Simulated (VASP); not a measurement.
# GW-BSE spectrum of NaCl, part 2 of 3

Wanted: the lowest vertical excitons of NaCl and its absorption. The cell is of the rock-salt type, one of the forms listed for this formula, which need not be the common one. The start is a cell from a database of measured crystal structures.

VASP 6.6.1, plane waves and PAW; the level of theory is named at each step.

So far. Step 2 (Ground state): The cell has a gap of 5.16 eV on mesh and path. Step 3 (Empty bands): WAVECAR now holds 104 bands for 16 electrons. Its independent-particle dielectric tensor has xx, yy, zz = 2.8, 2.8, 2.8 on this mesh. It isn't tested for convergence in mesh or bands and lacks local fields, and at a small direct gap a coarse mesh makes it too large, which overscreens the GW step.

The database entry behind the starting cell differs from later determinations by our own check (an axis about 0.4 % short against later determinations), so it need not match the best structure at ambient conditions.

### 4. G0W0

This step: G0W0 on PBE; plane waves and PAW (Na_sv_GW, Cl_GW) (VASP 6.6.1).

One pass of GW corrects the levels to first order, with G and W from the starting orbitals. LWAVE keeps the quasiparticle levels in WAVECAR, and the W files hold the screened interaction for the next step.

INCAR

```
SYSTEM = NaCl
PREC = Accurate
ENCUT = 400
ISMEAR = 0
SIGMA = 0.01
LREAL = .FALSE.
GGA = PE
NBANDS = 104
ALGO = EVGW0
NELMGW = 1
ENCUTGW = 100
NOMEGA = 48
PRECFOCK = Fast
NBANDSGW = 16
LWAVE = .TRUE.
LCHARG = .FALSE.
```

POSCAR

```
NaCl
1.0
    0.0000000000      2.8100000000      2.8100000000
    2.8100000000      0.0000000000      2.8100000000
    2.8100000000      2.8100000000      0.0000000000
Na Cl
1 1
Direct
    0.0000000000      0.0000000000      0.0000000000
    0.5000000000      0.5000000000      0.5000000000
```

KPOINTS

```
Automatic mesh
0
Gamma
6 6 6
0 0 0
```

The projector-augmented-wave data sets are Na_sv_GW and Cl_GW (PBE family, release 64).

The run is started by

```sh
$ mpirun -np 8 vasp_std
```

Output:

```text
[banner, memory and clock lines left out]
running    8 mpi-ranks, on    1 nodes
 distrk:  each k-point on    8 cores,    1 groups
 distr:  one band on    1 cores,    8 groups

 POSCAR found type information on POSCAR NaCl
 POSCAR found :  2 types and       2 ions
 [... a notice as in an earlier step ...]

|                                                                             |
|           W    W    AA    RRRRR   N    N  II  N    N   GGGG   !!!           |
|           W    W   A  A   R    R  NN   N  II  NN   N  G    G  !!!           |
|           W    W  A    A  R    R  N N  N  II  N N  N  G       !!!           |
|           W WW W  AAAAAA  RRRRR   N  N N  II  N  N N  G  GGG   !            |
|           WW  WW  A    A  R   R   N   NN  II  N   NN  G    G                |
|           W    W  A    A  R    R  N    N  II  N    N   GGGG   !!!           |
|                                                                             |
|     The default for ENCUTGWSOFT is different in this version of VASP.       |
|     please manually set ENCUTGWSOFT =100 in the INCAR file.                 |
|                                                                             |

 LDA part: xc-table for (Slater+PW92), standard interpolation
 found WAVECAR, reading the header
 POSCAR, INCAR and KPOINTS ok, starting setup
 FFT: planning ... GRIDC
 FFT: planning ... GRID_SOFT
 FFT: planning ... GRID
 reading WAVECAR
 the WAVECAR file was read successfully
 initial charge from wavefunction
 available memory per node:     66.85 GB, setting MAXMEM to     68456

 The Fermi energy was updated, please check that it is located mid-gap
 values below the HOMO (VB) or above the LUMO (CB) will cause erroneous energies
 E-fermi :   1.7024

 calculate exact exchange contribution
 the WAVEDER file was read successfully
energies w=
    0.000    0.000    1.615    0.000    3.223    0.000    4.820    0.000
    6.401    0.000    7.962    0.000    9.499    0.000   11.011    0.000
   12.496    0.000   13.956    0.000   15.390    0.000   16.802    0.000
   18.192    0.000   19.564    0.000   20.922    0.000   22.269    0.000
   23.610    0.000   24.948    0.000   26.290    0.000   27.639    0.000
   29.002    0.000   30.384    0.000   31.793    0.000   33.234    0.000
   34.717    0.000   36.250    0.000   37.843    0.000   39.507    0.000
   41.256    0.000   43.105    0.000   45.072    0.000   47.178    0.000
   49.450    0.000   51.917    0.000   54.619    0.000   57.603    0.000
   60.928    0.000   64.671    0.000   68.931    0.000   73.837    0.000
   79.565    0.000   86.357    0.000   94.553    0.000  104.654    0.000
  117.419    0.000  134.064    0.000  156.657    0.000  189.036    0.000
 responsefunction array rank=     120
 LDA part: xc-table for (Slater+PW92), standard interpolation

 min. memory requirement per mpi rank    168.4 MB, per node   1347.5 MB

 allocating   6 responsefunctions rank=   120
 shmem allocating  48 responsefunctions rank=   120
 response function shared by NCSHMEM nodes    1
 Doing            6  frequencies on each core in blocks of           48
NQ=   1    0.0000    0.0000    0.0000,
|.........|.........|.........|.........|.........|.........|.........|.........
 performed        385000 updates of chi_q(r,r)
[... 26 lines left out ...]
|.........|.........|.........|.........|.........|.........|.........|.........
 performed       5815000 updates of chi_q(r,r)
 total number of BLAS operations        482.10 Gflops
NQ=   9   -0.1667    0.1667    0.0000,
|.........|.........|.........|.........|.........|.........|.........|.........
 performed       6612000 updates of chi_q(r,r)
 total number of BLAS operations        544.65 Gflops
NQ=  10    0.3333    0.3333    0.0000,
|.........|.........|.........|.........|.........|.........|.........|.........
 performed       7226000 updates of chi_q(r,r)
 total number of BLAS operations        597.83 Gflops
NQ=  11    0.5000    0.3333    0.0000,
|.........|.........|.........|.........|.........|.........|.........|.........
 performed       8196000 updates of chi_q(r,r)
 total number of BLAS operations        678.63 Gflops
NQ=  12   -0.3333    0.3333    0.0000,
|.........|.........|.........|.........|.........|.........|.........|.........
 performed       8993000 updates of chi_q(r,r)
 total number of BLAS operations        743.73 Gflops
NQ=  13    0.5000    0.5000    0.0000,
|.........|.........|.........|.........|.........|.........|.........|.........
 performed       9477000 updates of chi_q(r,r)
 total number of BLAS operations        776.56 Gflops
NQ=  14    0.5000    0.3333    0.1667,
|.........|.........|.........|.........|.........|.........|.........|.........
 performed      10454000 updates of chi_q(r,r)
 total number of BLAS operations        856.32 Gflops
NQ=  15   -0.3333    0.3333    0.1667,
|.........|.........|.........|.........|.........|.........|.........|.........
 performed      11344000 updates of chi_q(r,r)
 total number of BLAS operations        933.41 Gflops
NQ=  16   -0.3333    0.5000    0.1667,
|.........|.........|.........|.........|.........|.........|.........|.........
 performed      12141000 updates of chi_q(r,r)
 total number of BLAS operations       1002.43 Gflops
 resolving degeneracies of screened two electron integrals

 calculate QP shifts <psi_nk| G(iteration)W_0 |psi_nk>: iteration 1
 writing wavefunctions
 entering main loop
```

The job ended after 2.7 min (8 MPI ranks of Intel Xeon Platinum 8259CL at 2.50GHz (Skylake/Cascade Lake), shared host; peak memory 1.9 GiB).

OUTCAR, selected parts (step 4):

```text
The static configuration has the point symmetry O_h .

 Found     16 irreducible k-points:

   k-points           NKPTS =     16   k-points in BZ     NKDIM =    216   number of bands    NBANDS=    104

   NELECT =      16.0000    total number of electrons

 E-fermi :   1.7024

 QP shifts <psi_nk| G(iteration)W_0 |psi_nk>: iteration 1
 for sc-GW calculations column KS-energies equals QP-energies in previous step
 and V_xc(KS)=  KS-energies - (<T + V_ion + V_H > + <T+V_H+V_ion>^1  + <V_x>^1)
 k-point   1 :       0.0000    0.0000    0.0000
  band No.  KS-energies  QP-energies   sigma(KS)   V_xc(KS)     V^pw_x(r,r')   Z            occupation Imag(sigma)
    ...
      5     -13.5584     -14.9489     -16.9101     -14.9637     -24.2366       0.7144       2.0000       1.6870
      6      -0.8754      -2.6662     -16.7769     -14.5356     -18.8681       0.7990       2.0000       0.1878
      7      -0.8754      -2.6662     -16.7769     -14.5356     -18.8681       0.7990       2.0000       0.1878
      8      -0.8754      -2.6662     -16.7769     -14.5356     -18.8681       0.7990       2.0000       0.1878
      9       4.2803       5.2292      -7.0545      -8.1647      -4.1182       0.8547       0.0000      -0.1492
     10      10.1739      11.4759      -6.7623      -8.3076      -3.5249       0.8425       0.0000      -0.1949
     11      10.1739      11.4759      -6.7623      -8.3076      -3.5249       0.8425       0.0000      -0.1949
     12      10.1739      11.4759      -6.7623      -8.3076      -3.5249       0.8425       0.0000      -0.1949
    ...

 k-point   2 :       0.1667    0.0000    0.0000
  band No.  KS-energies  QP-energies   sigma(KS)   V_xc(KS)     V^pw_x(r,r')   Z            occupation Imag(sigma)
    ...
      5     -13.4760     -14.8575     -17.0115     -15.0784     -24.3236       0.7147       2.0000       1.6596
      6      -1.4842      -3.3597     -16.0039     -13.6419     -18.0975       0.7940       2.0000       0.2014
      7      -0.9458      -2.7530     -16.7032     -14.4401     -18.8032       0.7985       2.0000       0.1897
      8      -0.9458      -2.7530     -16.7032     -14.4401     -18.8032       0.7985       2.0000       0.1897
      9       5.0980       6.1097      -7.5443      -8.7392      -4.5933       0.8467       0.0000      -0.1552
     10       9.4182      10.5718      -6.6391      -8.0117      -3.4376       0.8404       0.0000      -0.1964
     11      10.4557      11.7949      -6.9418      -8.5378      -3.6609       0.8391       0.0000      -0.2024
     12      10.4557      11.7949      -6.9418      -8.5378      -3.6609       0.8391       0.0000      -0.2024
    ...

 k-point   3 :       0.3333    0.0000    0.0000
  band No.  KS-energies  QP-energies   sigma(KS)   V_xc(KS)     V^pw_x(r,r')   Z            occupation Imag(sigma)
    ...
      5     -13.3037     -14.6644     -17.2282     -15.3249     -24.5115       0.7149       2.0000       1.6057
      6      -2.4278      -4.4819     -15.2362     -12.6471     -17.4513       0.7933       2.0000       0.2350
      7      -1.0802      -2.9166     -16.5708     -14.2670     -18.6891       0.7971       2.0000       0.1936
      8      -1.0802      -2.9166     -16.5708     -14.2670     -18.6891       0.7971       2.0000       0.1936
      9       6.2036       7.2062      -7.1278      -8.3115      -4.1302       0.8471       0.0000      -0.1644
     10       9.2425      10.5162      -7.7342      -9.2697      -4.4049       0.8296       0.0000      -0.2208
     11      10.2717      11.6936      -7.4118      -9.1049      -4.1478       0.8398       0.0000      -0.1993
     12      10.2717      11.6936      -7.4118      -9.1049      -4.1478       0.8398       0.0000      -0.1993
    ...

[... 7 parts as in an earlier step ...]

[... 5 further parts left out ...]
```

This step gave:

* quasiparticle gap on the mesh: 7.895 eV
* smallest direct quasiparticle gap on the mesh: 7.895 eV
* gap of the starting orbitals on the mesh: 5.156 eV

GW takes the gap from 5.156 to 7.895 eV. The value holds for 104 bands, ENCUTGW = 100 eV and this mesh, and isn't shown to be converged in them.

### 5. BSE, Tamm-Dancoff

This step: BSE on G0W0 on PBE; plane waves and PAW (Na_sv_GW, Cl_GW) (VASP 6.6.1).

The Bethe-Salpeter equation adds the screened attraction of electron and hole to the quasiparticle pairs; ANTIRES = 0 leaves out the coupling to antiresonant pairs.

INCAR

```
SYSTEM = NaCl
PREC = Accurate
ENCUT = 400
ISMEAR = 0
SIGMA = 0.01
LREAL = .FALSE.
GGA = PE
NBANDS = 104
ALGO = BSE
NBANDSO = 4
NBANDSV = 4
OMEGAMAX = 25
NEDOS = 1000
CSHIFT = 0.1
PRECFOCK = Fast
LWAVE = .FALSE.
LCHARG = .FALSE.
ENCUTGW = 100
ANTIRES = 0
```

POSCAR is that of step 4.

KPOINTS is that of step 4.

The run is started by

```sh
$ mpirun -np 8 vasp_std
```

Output:

```text
[banner, memory and clock lines left out]
running    8 mpi-ranks, on    1 nodes
 distrk:  each k-point on    8 cores,    1 groups
 distr:  one band on    1 cores,    8 groups

 POSCAR found type information on POSCAR NaCl
 POSCAR found :  2 types and       2 ions
|                                                                             |
|           W    W    AA    RRRRR   N    N  II  N    N   GGGG   !!!           |
|           W    W   A  A   R    R  NN   N  II  NN   N  G    G  !!!           |
|           W    W  A    A  R    R  N N  N  II  N N  N  G       !!!           |
|           W WW W  AAAAAA  RRRRR   N  N N  II  N  N N  G  GGG   !            |
|           WW  WW  A    A  R   R   N   NN  II  N   NN  G    G                |
|           W    W  A    A  R    R  N    N  II  N    N   GGGG   !!!           |
|                                                                             |
|     For optimal performance we recommend to set                             |
|       NCORE = 2 up to number-of-cores-per-socket                            |
|     NCORE specifies how many cores store one orbital (NPAR=cpu/NCORE).      |
|     This setting can greatly improve the performance of VASP for DFT.       |
|     The default, NCORE=1 might be grossly inefficient on modern             |
|     multi-core architectures or massively parallel machines. Do your [...]  |
|     Unfortunately you need to use the default for GW and RPA                |
|     calculations (for HF NCORE is supported but not extensively tested      |
|     yet).                                                                   |
|                                                                             |

|                                                                             |
|           W    W    AA    RRRRR   N    N  II  N    N   GGGG   !!!           |
|           W    W   A  A   R    R  NN   N  II  NN   N  G    G  !!!           |
|           W    W  A    A  R    R  N N  N  II  N N  N  G       !!!           |
|           W WW W  AAAAAA  RRRRR   N  N N  II  N  N N  G  GGG   !            |
|           WW  WW  A    A  R   R   N   NN  II  N   NN  G    G                |
|           W    W  A    A  R    R  N    N  II  N    N   GGGG   !!!           |
|                                                                             |
|     The default for ENCUTGWSOFT is different in this version of VASP.       |
|     please manually set ENCUTGWSOFT =100 in the INCAR file.                 |
|                                                                             |

 LDA part: xc-table for (Slater+PW92), standard interpolation
 found WAVECAR, reading the header
 POSCAR, INCAR and KPOINTS ok, starting setup
 FFT: planning ... GRIDC
 FFT: planning ... GRID_SOFT
 FFT: planning ... GRID
 reading WAVECAR
 the WAVECAR file was read successfully
 initial charge from wavefunction
 available memory per node:     60.44 GB, setting MAXMEM to     61893

 The Fermi energy was updated, please check that it is located mid-gap
 values below the HOMO (VB) or above the LUMO (CB) will cause erroneous energies
 E-fermi :   1.2815

 the WAVEDER file was read successfully
 responsefunction array rank=     120

 min. memory requirement per mpi rank    130.6 MB, per node   1044.6 MB

 Doing            0  frequencies on each core in blocks of            0
 Found all WFULLXXXX.tmp files
 reading now WFULL0001.tmp
 reading now WFULL0002.tmp
 reading now WFULL0003.tmp
 reading now WFULL0004.tmp
 reading now WFULL0005.tmp
 reading now WFULL0006.tmp
 reading now WFULL0007.tmp
 reading now WFULL0008.tmp
 reading now WFULL0009.tmp
 reading now WFULL0010.tmp
 reading now WFULL0011.tmp
 reading now WFULL0012.tmp
 reading now WFULL0013.tmp
 reading now WFULL0014.tmp
 reading now WFULL0015.tmp
 reading now WFULL0016.tmp
 parallelization over k-points
 Using distributed matrix
 Using distributed eigensolver
 allocating two-electron 4 orbital integral table    4    4    4    4
 BSE setting up matrix
 available memory per node:     60.26 GB, setting MAXMEM to     61710
 Calculate matrix elements of the BSE Hamiltonian:
 Workload is divided into blocks of two-electron 4 orbital integrals computed in
  parallel.
 Each block/integral has dimensions  of (   4,   4,   4,   4) orbitals
 Total number of blocks/integrals:                23436
 Number of spins:                                     1
 Number of kpoints:                                 216
 Spin channel:                                        1
  Number of blocks of unoccupied bands:               1
  Number of blocks of occupied bands:                 1
 Number of rows/columns of blocks:                  216

                                                        Time (sec)
               Integrals                 Ranks       Real         CPU
  [         1 -       1728/     23436]     8         2.78        0.00
  [      1729 -       3456/     23436]     8         5.49        0.00
  [      3457 -       5184/     23436]     8         8.20        0.00
  [      5185 -       6912/     23436]     8        10.87        0.00
  [      6913 -       8640/     23436]     8        13.49        0.00
  [      8641 -      10368/     23436]     8        15.86        0.00
  [     10369 -      12096/     23436]     8        18.22        0.00
  [     12097 -      13824/     23436]     8        20.55        0.00
  [     13825 -      15552/     23436]     8        23.26        0.00
  [     15553 -      17280/     23436]     8        25.76        0.00
  [     17281 -      19008/     23436]     8        28.21        0.00
  [     19009 -      20736/     23436]     8        30.57        0.00
  [     20737 -      22464/     23436]     8        32.88        0.00
  [     22465 -      23328/     23436]     8        34.00        0.00
  [     23329 -      23436/     23436]     8        34.20        0.00

 BSE redistributing all elements
 BSE diagonalizing matrix PDSYEVX_ZHEEVX_DESC
 BSE calculating oscillator strength
```

Wall time 53 s (8 MPI ranks); peak memory 2.3 GiB.

Parts of OUTCAR (step 5):

```text
   NELECT =      16.0000    total number of electrons

 E-fermi :   1.2815

[... 8 parts as in an earlier step ...]

[... 2 further parts left out ...]
```

Numbers from this step:

| Item | Value |
| --- | --- |
| lowest excitation | 6.904 eV |
| direct gap less the lowest excitation | 0.9915 eV |

The imaginary dielectric function, xx has structure finer than the step of the table below, so its rows give means over 1 eV, whole bins alone (the curve runs from 0 to 25 eV). Peaks (eV: height): 6.9: 6.00, 7.6: 8.52, 8.8: 6.38, 10.3: 4.54, 11.4: 3.87, 12.6: 3.97.

From 4 filled and 4 empty bands alone, without any pair above OMEGAMAX = 25 eV, so strength is missing wherever others contribute; lines are broadened by CSHIFT, which also makes the tail under the first line. Table of imaginary dielectric function, xx by photon energy; means over each step:

| photon energy (eV) | imaginary dielectric function, xx |
| --- | --- |
| 1 | 0.00334 |
| 2 | 0.00732 |
| 3 | 0.0129 |
| 4 | 0.0227 |
| 5 | 0.0457 |
| 6 | 0.169 |
| 7 | 2.48 |
| 8 | 2.39 |
| 9 | 2.55 |
| 10 | 3.01 |
| 11 | 2.93 |
| 12 | 2.34 |
| 13 | 2.50 |
| 14 | 1.53 |
| 15 | 0.881 |
| 16 | 0.317 |
| 17 | 0.0837 |
| 18 | 0.0245 |
| 19 | 0.0140 |
| 20 | 0.0251 |
| 21 | 0.0326 |
| 22 | 0.0282 |
| 23 | 0.0140 |
| 24 | 0.00815 |

Some of the lowest 40 states alone, with states under 2.5 meV apart joined, scaled to the strongest line shown. Lines of the exciton spectrum (strongest = 100):

```csv
position (eV),lines merged,oscillator strength
6.904,3,72
7.570,3,100
7.945,3,0.0
7.966,2,0.0
8.050,3,0.0
8.078,3,0.0
8.081,2,0.0
8.362,3,19
8.409,3,0.0
8.466,3,0.0
8.479,3,0.0
8.569,1,0.0
8.646,3,1.9
8.688,1,0.0
8.692,3,0.0
```

The lowest excitation lies at 6.904 eV, -991 meV against the direct gap of these orbitals. No second mesh in this session tests these energies, peaks and heights.

### A fault in the set-up: too few frequencies

VASP gave no warning about it, but the frequency grid of the run of step 4 is coarse. NOMEGA = 48 has to cover frequencies up to 189 eV, and near 10 eV its points are 1.51 eV apart. Unless CSHIFT is set, fewer frequencies also mean a wider broadening of the response, and a wide broadening shifts the quasiparticle levels.

The cure is more frequencies, with the end of the grid's dense part (OMEGAMAX) set by hand. CSHIFT is fixed as well, or the broadening would change with every grid. After a fresh ground state and empty bands, the GW step runs with these changes:

```diff
-NOMEGA = 48
+NOMEGA = 384
+MAXMEM = 1400
+OMEGAMAX = 30
+CSHIFT = 0.2
```

MAXMEM only caps each rank's memory. Started by `mpirun -np 8 vasp_std`, it gives these band edges in OUTCAR:

```text
 k-point   1 :       0.0000    0.0000    0.0000
  band No.  KS-energies  QP-energies   sigma(KS)   V_xc(KS)     V^pw_x(r,r')   Z            occupation Imag(sigma)
    ...
      8      -0.8754      -2.6539     -16.7629     -14.5356     -18.8681       0.7985       2.0000       0.0265
      9       4.2803       5.1954      -7.0999      -8.1647      -4.1182       0.8595       0.0000      -0.0298
```

One finer run alone wouldn't show convergence, so it is part of a series:

| run | NOMEGA | OMEGAMAX (eV) | CSHIFT (eV) | spacing near 10 eV (eV) | gap (eV) | wall time |
| --- | --- | --- | --- | --- | --- | --- |
| first run | 48 | default | default | 1.51 | 7.895 | 2.7 min |
| the same again | 48 | default | default | 1.51 | 7.895 | 1.9 min |
| test | 192 | 30 | 0.4 | 0.30 | 7.853 | 2.1 min |
| test | 192 | 30 | 0.2 | 0.30 | 7.857 | 2.1 min |
| rerun | 384 | 30 | 0.2 | 0.15 | 7.849 | 2.2 min |

Doubling the grid from 192 to 384 points moves the gap by 7 meV. Halving the broadening from 0.4 to 0.2 eV moves it by 4 meV. That leaves about 0.02 eV of doubt from the frequency integration. Differences are taken before rounding. The first run was on 8 MPI ranks of Intel Xeon Platinum 8259CL at 2.50GHz (Skylake/Cascade Lake), shared host. The new runs used another build of VASP 6.6.1, on 8 MPI ranks of AMD EPYC (Zen 3) in a virtual machine, shared host.

The Bethe-Salpeter steps read the quasiparticle levels and the screening, so they were run again on the new ones:

| step | lowest excitation, first (eV) | rerun (eV) | below the direct gap, first (eV) | below it, rerun (eV) | wall time |
| --- | --- | --- | --- | --- | --- |
| BSE, Tamm-Dancoff | 6.904 | 6.861 | 0.991 | 0.989 | 53 s → 42 s |

The quasiparticle gap on this mesh is 7.85 eV, not 7.90 eV: the first grid put it 0.05 eV too high. The GW correction to the starting gap is +2.69 eV in place of +2.74 eV. Anything else that rests on VASP's first quasiparticle levels still carries the first grid's error. Convergence in the bands, the response cutoff and the k mesh is a separate matter, which this test doesn't settle.

[end of part 2 of 3]

[Lines on the potential files, build, host, timing and source positions are cut from VASP's logs without a mark.]

[Logs are printed without paths, hosts, clocks, repeated set-up lines and the standing remarks that a program may print on its own settings, such as how far it seeks lower states.]

[Hosts, paths, dates, database ids (printed as entryN), source tags and the programs' standing remarks are cut or masked in the printed files.]

[Pressures printed for these runs are not shown converged in the cutoff: they can be off by several GPa and have the wrong sign.]

[In band tables of VASP the shares of atoms and orbitals are scaled to a sum of 1 inside the atoms' spheres.]
